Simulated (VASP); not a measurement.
# Al2GaP2 (P4mm) in VASP: a series of runs

The runs below take Al2GaP2 through relaxation of cell and atoms, single point, with PBE.

Everything below comes from runs of VASP 6.6.1. Logs are shortened: lines on timing, memory, paths and dates and some standing lists are left out, and cuts for length are marked.

### 1 The cell of the first run

Symmetry: P4mm, No. 99, tetragonal system. Conventional cell: a = 3.868 Å, b = 3.868 Å, c = 6.780 Å, α = 90.00°, β = 90.00°, γ = 90.00°. Within 3.7 Å of Al (site symmetry 4mm) lie 4 Ga at 2.78 Å and 1 P at 2.88 Å and 4 Al at 3.58 Å. Within 2.4 Å of Al (site symmetry 4mm) lie 1 Ga at 1.81 Å and 1 P at 1.94 Å. Within 2.4 Å of Ga (site symmetry 4mm) lie 1 Al at 1.81 Å. P (site symmetry 4mm) has 5 Al at 2.79 to 2.88 Å and 4 P at 3.06 Å and 4 Ga at 3.63 Å within 3.7 Å. P (site symmetry 4mm) has 1 Al at 1.94 Å within 2.6 Å.

### 2 Relaxation of cell and atoms, PBE

INCAR reads:

```
SYSTEM = Al2GaP2
PREC = Accurate ; ENCUT = 600
EDIFF = 1E-6 ; ISMEAR = 0
SIGMA = 0.1 ; LREAL = .False.
LASPH = .True. ; NELM = 80
ALGO = Normal ; ISIF = 3
LWAVE = .False. ; LCHARG = .False.
GGA = PE ; IBRION = 2
NSW = 90 ; EDIFFG = -0.04
```

KPOINTS reads:

```
Automatic mesh
0
Gamma
  4 4 4
  0 0 0
```

POSCAR reads:

```
Al2GaP2
1.0
    3.8679117400      0.0000000000      0.0000000000
    0.0000000000      3.8679117400      0.0000000000
    0.0000000000      0.0000000000      6.7795444000
Al Ga P
2 1 2
Direct
    0.0000000000      0.0000000000      0.4773570600
    0.5000000000      0.5000000000      0.1365541200
    0.5000000000      0.5000000000      0.4032638800
    0.0000000000      0.0000000000      0.0519095700
    0.5000000000      0.5000000000      0.8507358800
```

Potentials or basis: VASP PAW PBE potentials, release 64 (Al, Ga_d, P).

On the command line:

```bash
$ cat potpaw_PBE.64/Al/POTCAR potpaw_PBE.64/Ga_d/POTCAR potpaw_PBE.64/P/POTCAR > POTCAR
$ mpirun -np 1 vasp_std > vasp.out
```

OUTCAR:

```text
SYSTEM = Al2GaP2
   PREC = Accurate
   ENCUT = 600
   EDIFF = 1E-6
   ISMEAR = 0
   LREAL = .False.
   LASPH = .True.
   NELM = 80
   ISIF = 3
   GGA = PE
   IBRION = 2
   NSW = 90
   EDIFFG = -0.04

 ion  position               nearest neighbor table
   1  0.000  0.000  0.477-   3 2.78   3 2.78   3 2.78   3 2.78   4 2.88
   2  0.500  0.500  0.137-   3 1.81   5 1.94   4 2.79   4 2.79   4 2.79   4 2.79
   3  0.500  0.500  0.403-   2 1.81   1 2.78   1 2.78   1 2.78   1 2.78
   4  0.000  0.000  0.052-   2 2.79   2 2.79   2 2.79   2 2.79   1 2.88
   5  0.500  0.500  0.851-   2 1.94

  LATTYP: Found a simple tetragonal cell.
 ALAT       =     3.8679117400
 C/A-ratio  =     1.7527660546

  Lattice vectors:

 A1 = (   3.8679117400,   0.0000000000,   0.0000000000)
 A2 = (   0.0000000000,   3.8679117400,   0.0000000000)
 A3 = (   0.0000000000,   0.0000000000,   6.7795444000)

Analysis of symmetry for initial positions (statically):
=====================================================================
 Subroutine PRICEL returns:
 Original cell was already a primitive cell.

 Routine SETGRP: Setting up the symmetry group for a
 simple tetragonal supercell.

 Subroutine GETGRP returns: Found  8 space group operations
 (whereof  8 operations were pure point group operations)
 out of a pool of 16 trial point group operations.

The static configuration has the point symmetry C_4v.

Analysis of symmetry for dynamics (positions and initial velocities):
=====================================================================
 Subroutine PRICEL returns:
 Original cell was already a primitive cell.

 Routine SETGRP: Setting up the symmetry group for a
 simple tetragonal supercell.

 Subroutine GETGRP returns: Found  8 space group operations
 (whereof  8 operations were pure point group operations)
 out of a pool of 16 trial point group operations.

The dynamic configuration has the point symmetry C_4v.

 Subroutine INISYM returns: Found  8 space group operations
 (whereof  8 operations are pure point group operations),
 and found     1 'primitive' translations

----------------------------------------------------------------------------------------

                                     Primitive cell

  volume of cell :     101.4270

  direct lattice vectors                    reciprocal lattice vectors
     3.867911740  0.000000000  0.000000000     0.258537440  0.000000000  0.000000000
     0.000000000  3.867911740  0.000000000     0.000000000  0.258537440  0.000000000
     0.000000000  0.000000000  6.779544400     0.000000000  0.000000000  0.147502537

  length of vectors
     3.867911740  3.867911740  6.779544400     0.258537440  0.258537440  0.147502537

  position of ions in fractional coordinates (direct lattice)
     0.000000000  0.000000000  0.477357060
     0.500000000  0.500000000  0.136554120
     0.500000000  0.500000000  0.403263880
     0.000000000  0.000000000  0.051909570
     0.500000000  0.500000000  0.850735880

  ion indices of the primitive-cell ions
   primitive index   ion index
                 1           1
                 2           2
                 3           3
                 4           4
                 5           5

----------------------------------------------------------------------------------------

 KPOINTS: Automatic mesh

Automatic generation of k-mesh.
 Grid dimensions read from file:
 generate k-points for:    4    4    4

 Generating k-lattice:

  Cartesian coordinates                     Fractional coordinates (reciprocal lattice)
     0.064634360  0.000000000  0.000000000     0.250000000  0.000000000  0.000000000
     0.000000000  0.064634360  0.000000000     0.000000000  0.250000000  0.000000000
     0.000000000  0.000000000  0.036875634     0.000000000  0.000000000  0.250000000

  Length of vectors
     0.064634360  0.064634360  0.036875634

  Shift w.r.t. Gamma in fractional coordinates (k-lattice)
     0.000000000  0.000000000  0.000000000

 Subroutine IBZKPT returns following result:
 ===========================================

 Found     18 irreducible k-points:

 Following reciprocal coordinates:
            Coordinates               Weight
  0.000000  0.000000  0.000000      1.000000
  0.250000  0.000000  0.000000      4.000000
  0.500000  0.000000  0.000000      2.000000
  0.250000  0.250000  0.000000      4.000000
  0.500000  0.250000  0.000000      4.000000
  0.500000  0.500000  0.000000      1.000000
[... 10 lines left out ...]
  0.500000  0.250000  0.500000      4.000000
  0.500000  0.500000  0.500000      1.000000
   k-points           NKPTS =     18   k-points in BZ     NKDIM =     18   number of bands    NBANDS=     18
   number of dos      NEDOS =    301   number of ions     NIONS =      5
   total plane-waves  NPLWV =  55296
   dimension x,y,z NGX =    32 NGY =   32 NGZ =   54
   dimension x,y,z NGXF=    64 NGYF=   64 NGZF=  108
   ions per type =               2   1   2
   NGX,Y,Z   is equivalent  to a cutoff of  13.75, 13.75, 13.24 a.u.
   NGXF,Y,Z  is equivalent  to a cutoff of  27.51, 27.51, 26.48 a.u.
 SYSTEM =  Al2GaP2
   PREC   = accura    normal or accurate (medium, high low for compatibility)
   ISTART =      0    job   : 0-new  1-cont  2-samecut
   ICHARG =      2    charge: 1-file 2-atom 10-const
   ISPIN  =      1    spin polarized calculation?
   LNONCOLLINEAR =      F non collinear calculations
   LSORBIT =      F    spin-orbit coupling
   LASPH  =      T    aspherical Exc in radial PAW
   ENCUT  =  600.0 eV  44.10 Ry    6.64 a.u.   7.73  7.73 13.54*2*pi/ulx,y,z
   NELM   =     80;   NELMIN=  2; NELMDL= -5     # of ELM steps
   EDIFF  = 0.1E-05   stopping-criterion for ELM
   LREAL  =      F    real-space projection
   EDIFFG = -.4E-01   stopping-criterion for IOM
   NSW    =     90    number of steps for IOM
   IBRION =      2    ionic relax: 0-MD 1-quasi-New 2-CG
   NFREE  =      1    steps in history (QN), initial steepest desc. (CG)
   ISIF   =      3    stress and relaxation
   ISYM   =      2    0-nonsym 1-usesym 2-fastsym
   POTIM  = 0.5000    time-step for ionic-motion
   TEBEG  =    0.0;   TEEND  =   0.0 temperature during run
   PSTRESS=    0.0 pullay stress
   NELECT =      29.0000    total number of electrons
   NUPDOWN=      -1.0000    fix difference up-down
   EMIN   =  10.00;   EMAX   =-10.00  energy-range for DOS
   EFERMI =   0.00;   METHOD = LEGACY
   ISMEAR =     0;   SIGMA  =   0.10  broadening in eV -4-tet -1-fermi 0-gaus
   EFERMI_NEDOS =   21; number of points for ismear=-14 and -15
   IALGO  =     38    algorithm
   IMIX   =      4    mixing-type and parameters
     AMIX     =   0.40;   BMIX     =  1.00
     AMIX_MAG =   1.60;   BMIX_MAG =  1.00
  volume/ion in A,a.u.               =      20.29       136.89
  Fermi-wavevector in a.u.,A,eV,Ry     =   1.078507  2.038083 15.825988  1.163177
  Thomas-Fermi vector in A             =   2.214447
   LORBIT       =      0    0 simple, 1 ext, 2 COOP (PROOUT), +10 PAW based schemes
   GGA     = PE    functional components
   LHFCALC =     F    Hartree Fock is set to
   AEXX    =    0.0000 exact exchange contribution
   IVDW    =     0    specifies the selected vdW correction
   LEPSILON=     F    determine dielectric tensor
   LRPA    =     F    only Hartree local field effects (RPA)
 conjugate gradient relaxation of ions
 non-spin polarized calculation
 Gauss-broadening in eV      SIGMA  =   0.10
  energy-cutoff  :      600.00
  volume of cell :      101.43
 maximum number of plane-waves:      3405
 NGX is ok and might be reduce to    32
   NGX = 15   NGY = 15   NGZ = 27

--------------------------------------- Ionic step        1  -------------------------------------------

 number of electron      29.0000007 magnetization

 Free energy of the ion-electron system (eV)
  ---------------------------------------------------
  ext. energy  EPLUGINS =         0.00000000
  ---------------------------------------------------
  free energy    TOTEN  =       -13.99875621 eV

  energy without entropy =      -13.97756376  energy(sigma->0) =      -13.98815999

------------------------ aborting loop because EDIFF is reached ----------------------------------------

  FORCE on cell =-STRESS in cart. coord.  units (eV):
  Direction    XX          YY          ZZ          XY          YZ          ZX
  --------------------------------------------------------------------------------------
  -------------------------------------------------------------------------------------
  Total       -4.2787698     -4.2787698     36.5723182      0.0000000      0.0000000      0.0000000
  in kB      -67.5889788    -67.5889788    577.7094236      0.0000000      0.0000000      0.0000000
  external PRESSURE =     147.5104887 kB  Pullay stress =       0.0000000 kB
[... 98 lines left out ...]
  FREE ENERGIE OF THE ION-ELECTRON SYSTEM (eV)
  ---------------------------------------------------
  free  energy   TOTEN  =       -18.1922353325 eV

  energy  without entropy=      -18.1638405874  energy(sigma->0) =      -18.17803796

 E-fermi :   3.4753     XC(G=0):  -8.8833

 val. band max:        3.4640489751   @ k =   0.2500   0.2500   0.2500
 cond. band min:       3.5641201522   @ k =   0.0000   0.0000   0.0000
 fundamental gap:      0.1000711771
 Fermi energy:         3.4753109309

 k-point     1 :       0.0000    0.0000    0.0000
  band No.  band energies     occupation
      1     -11.3776      2.00000
      2     -11.3737      2.00000
      3     -11.3653      2.00000
      4     -11.3104      2.00000
      5     -11.3104      2.00000
      6      -7.7564      2.00000
[... 355 lines left out ...]
      5     -11.2938      2.00000
      6      -5.5019      2.00000
[... 10 lines left out ...]
     17       2.7076      2.00000
     18       3.2372      1.99924

 E-fermi :   6.0382     XC(G=0): -10.0739

 val. band max:        6.0213266246   @ k =   0.2500   0.2500   0.5000
 cond. band min:       6.0436904622   @ k =   0.2500   0.0000   0.5000
 fundamental gap:      0.0223638376
 Fermi energy:         6.0381948701

 k-point     1 :       0.0000    0.0000    0.0000
  band No.  band energies     occupation
      1      -9.1499      2.00000
      2      -9.0767      2.00000
      3      -9.0734      2.00000
      4      -8.9759      2.00000
      5      -8.9759      2.00000
      6      -6.4720      2.00000
[... 355 lines left out ...]
      5      -8.9581      2.00000
      6      -3.5787      2.00000
[... 10 lines left out ...]
     17       5.4065      2.00000
     18       5.8722      1.98112

[... ionic steps 4 to 29 ...]

--------------------------------------- Ionic step       30  -------------------------------------------

 number of electron      29.0000001 magnetization

------------------------ aborting loop because EDIFF is reached ----------------------------------------
[... 73 lines left out ...]
--------------------------------------- Ionic step       32  -------------------------------------------

 number of electron      29.0000005 magnetization

 Free energy of the ion-electron system (eV)
  ---------------------------------------------------
  ext. energy  EPLUGINS =         0.00000000
  ---------------------------------------------------
  free energy    TOTEN  =       -20.57409368 eV

  energy without entropy =      -20.56270831  energy(sigma->0) =      -20.56840099

 E-fermi :   5.3081     XC(G=0):  -9.6810

 val. band max:        5.2410410738   @ k =   0.5000   0.5000   0.5000
 cond. band min:       5.3752395322   @ k =   0.5000   0.0000   0.0000
 fundamental gap:      0.1341984584
 Fermi energy:         5.3081439671

 k-point     1 :       0.0000    0.0000    0.0000
  band No.  band energies     occupation
      1      -9.5914      2.00000
      2      -9.5464      2.00000
      3      -9.4750      2.00000
      4      -9.4594      2.00000
      5      -9.4594      2.00000
      6      -7.3537      2.00000
[... 399 lines left out ...]
  FREE ENERGIE OF THE ION-ELECTRON SYSTEM (eV)
  ---------------------------------------------------
  free  energy   TOTEN  =       -20.5740936816 eV

  energy  without entropy=      -20.5627083067  energy(sigma->0) =      -20.56840099

 reached required accuracy - stopping structural energy minimisation
```

Run time: 5.2 min. Hardware: 1 thread of Intel Xeon 6975P-C (Granite Rapids), shared host; peak memory 0.26 GiB.

What came out:

* Free energy: -20.5741 eV
* Relaxed volume: 19.97 Å³/atom
* Relaxed cell: a = 3.367 Å, b = 3.367 Å, c = 8.811 Å, α = 90.00°, β = 90.00°, γ = 90.00°
* Space group after relaxing (to 0.05 Å): P4mm (No. 99)
* Energy gained by relaxing: 1315.1 meV/atom
* Ionic steps: 32
* Pressure after relaxing: 0.0 GPa
* Largest force after relaxing: 0.004 eV/Å

Forces in eV/Å, atoms in the order of the input:
```
Al   0.000  0.000  0.003
Al   0.000  0.000 -0.002
Ga   0.000  0.000 -0.002
P    0.000  0.000  0.004
P    0.000  0.000 -0.002
```

The path:
```tsv
step	energy change (eV)	largest force (eV/Å)	pressure (GPa)	volume (Å³)
1	0.0000	15.3116	14.75	101.43
2	-4.1575	0.8919	-7.37	126.12
3	-4.1935	0.8335	-7.42	125.09
4	-4.2315	0.7613	-7.45	124.07
5	-4.5611	1.3450	-5.84	113.30
6	-5.0199	1.1261	-2.81	102.18
7	-5.1332	0.8675	1.09	94.51
8	-5.2404	0.7136	0.93	93.97
9	-5.2765	0.9119	1.33	93.45
10	-5.3925	1.0733	0.30	95.20
11	-5.5027	0.8369	-0.90	100.44
12	-5.5212	0.8975	-1.03	98.60
13	-5.6110	0.7479	-0.94	98.97
14	-5.7048	0.7129	-0.05	99.84
15	-5.8347	0.8743	-0.33	100.18
16	-5.9007	1.4532	0.29	100.54
17	-6.0520	1.4210	-0.90	101.01
18	-6.1065	1.3598	-1.50	101.38
19	-6.2474	0.9012	-0.57	99.91
20	-6.3152	0.8181	1.18	98.07
21	-6.3162	0.7301	0.90	98.31
22	-6.3741	0.6377	0.72	98.88
23	-6.4758	0.4484	0.33	100.56
24	-6.5160	0.4747	-0.78	101.54
25	-6.5160	0.4779	-0.79	101.55
26	-6.5356	0.3445	-0.28	100.64
27	-6.5482	0.3115	0.52	99.22
28	-6.5640	0.2994	0.36	99.52
29	-6.5687	0.3186	0.26	99.77
30	-6.5728	0.1333	-0.54	100.62
31	-6.5746	0.0732	-0.24	100.31
32	-6.5753	0.0036	0.05	99.87
```

Final structure:
```
Al Ga P
1.0
     3.36668    0.00000    0.00000
     0.00000    3.36668    0.00000
     0.00000    0.00000    8.81122
Al Ga P
2 1 2
Direct
  0.00000 0.00000 0.40429
  0.50000 0.50000 0.05417
  0.50000 0.50000 0.53298
  0.00000 0.00000 0.13526
  0.50000 0.50000 0.79313
```

Caveat: the k points lie up to 0.47 Å⁻¹ apart in the final cell; the bands computed are all filled at some k points, so no gap is given.

### 3 Single point, PBE

This run uses another cell than the first one, of 20.00 Å³/atom, 0.986 times its volume.

INCAR reads:

```
SYSTEM = Al2GaP2
  PREC = Accurate
  ENCUT = 520
  EDIFF = 1E-7
  ISMEAR = 0
  SIGMA = 0.1
  LREAL = .False.
  LASPH = .True.
  NELM = 100
  ALGO = Normal
  ISIF = 2
  LWAVE = .False.
  LCHARG = .True.
  GGA = PE
  LELF = .True.
  LVHAR = .True.
  NBANDS = 22
```

KPOINTS reads:

```
regular mesh
0
Gamma
  12 12 4
  0 0 0
```

POSCAR reads:

```
Al2GaP2
1.0
    3.3734783756      0.0000000000      0.0000000000
    0.0000000000      3.3734783756      0.0000000000
    0.0000000000      0.0000000000      8.7851192369
Al Ga P
2 1 2
Direct
    0.0000000000      0.0000000000      0.3978071723
    0.5000000000      0.5000000000      0.0637359021
    0.5000000000      0.5000000000      0.5318035874
    0.0000000000      0.0000000000      0.1320570105
    0.5000000000      0.5000000000      0.7944168377
```

Potentials or basis: VASP PAW PBE potentials, release 64 (Al, Ga_d, P).

On the command line:

```bash
$ cat potpaw_PBE.64/Al/POTCAR potpaw_PBE.64/Ga_d/POTCAR potpaw_PBE.64/P/POTCAR > POTCAR
$ mpirun -np 1 vasp_std > vasp.out
```

Run time: 91 s. Hardware: 1 thread of Intel Xeon 6975P-C (Granite Rapids), shared host; peak memory 0.33 GiB.

Results (log left out):

```
Free energy   : -20.6539 eV
Pressure      : 0.0 GPa
Largest force : 0.015 eV/Å
```

Forces in eV/Å, atoms in the order of the input:
```
Al   0.000  0.000 -0.015
Al   0.000  0.000 -0.005
Ga   0.000  0.000  0.002
P    0.000  0.000  0.012
P    0.000  0.000  0.006
```

Levels at points of the mesh, in eV from the Fermi level:
```tsv
k point	band 10	band 11	band 12	band 13	band 14	band 15	band 16	band 17	band 18	band 19
(0.00, 0.00, 0.00)	-4.26	-1.26	-1.26	1.03	1.03	1.79	2.52	2.62	2.62	3.22
(0.50, 0.00, 0.00)	-5.82	-4.11	-2.61	-1.51	0.05	0.41	1.52	2.18	4.53	4.76
(0.50, 0.50, 0.00)	-4.76	-3.13	-2.95	-2.95	-2.95	-1.84	-1.84	-0.32	-0.14	3.44
(0.00, 0.00, 0.50)	-1.94	-1.25	-1.25	0.48	0.89	0.89	1.96	2.93	2.93	3.25
(0.50, 0.00, 0.50)	-5.76	-3.65	-3.18	-2.73	0.05	1.53	2.60	3.29	3.87	4.25
(0.50, 0.50, 0.50)	-4.91	-3.24	-3.24	-3.15	-2.11	-1.33	-1.30	-1.30	-0.21	2.12
```

(Part 1 of 2 ends here.)

Follow-up:

The output of one of the VASP runs behind these results (Al2GaP2, PBE, 4×4×4 mesh) holds a warning:

```
Your highest band is occupied at some k-points! Unless you are
performing a calculation for an insulator or semiconductor, without
unoccupied bands, you have included TOO FEW BANDS!! Please increase
the parameter NBANDS in file INCAR to ensure that the highest band
is unoccupied at all k-points. It is always recommended to include
a few unoccupied bands to accelerate the convergence of
molecular-dynamics runs (even for insulators or semiconductors),
since the presence of unoccupied bands improves wavefunction
prediction and helps to suppress 'band-crossings'.
```

With 18 bands the highest one wasn't always empty. A run without an empty band can't tell whether further states should be occupied, and if they should, its results are off.

The run was repeated with this line in the INCAR, all else as before:

```
NBANDS = 26
```

The warning no longer appears.

|  | first run | second run |
| --- | --- | --- |
| energy per atom, σ → 0 (eV) | -4.1137 | -4.1137 |
| relaxed volume per atom (Å³) | 19.97 | 19.96 |
| relaxed length of the first cell vector (Å) | 3.367 | 3.365 |
| relaxed length of the third cell vector (Å) | 8.811 | 8.816 |

Here the values hardly move, which could only be known by checking.

Both runs used VASP 6.6.1, the later one in a build with local bug fixes. The second took 8.7 min on one core of an Intel Xeon 6975P-C, on a shared host.
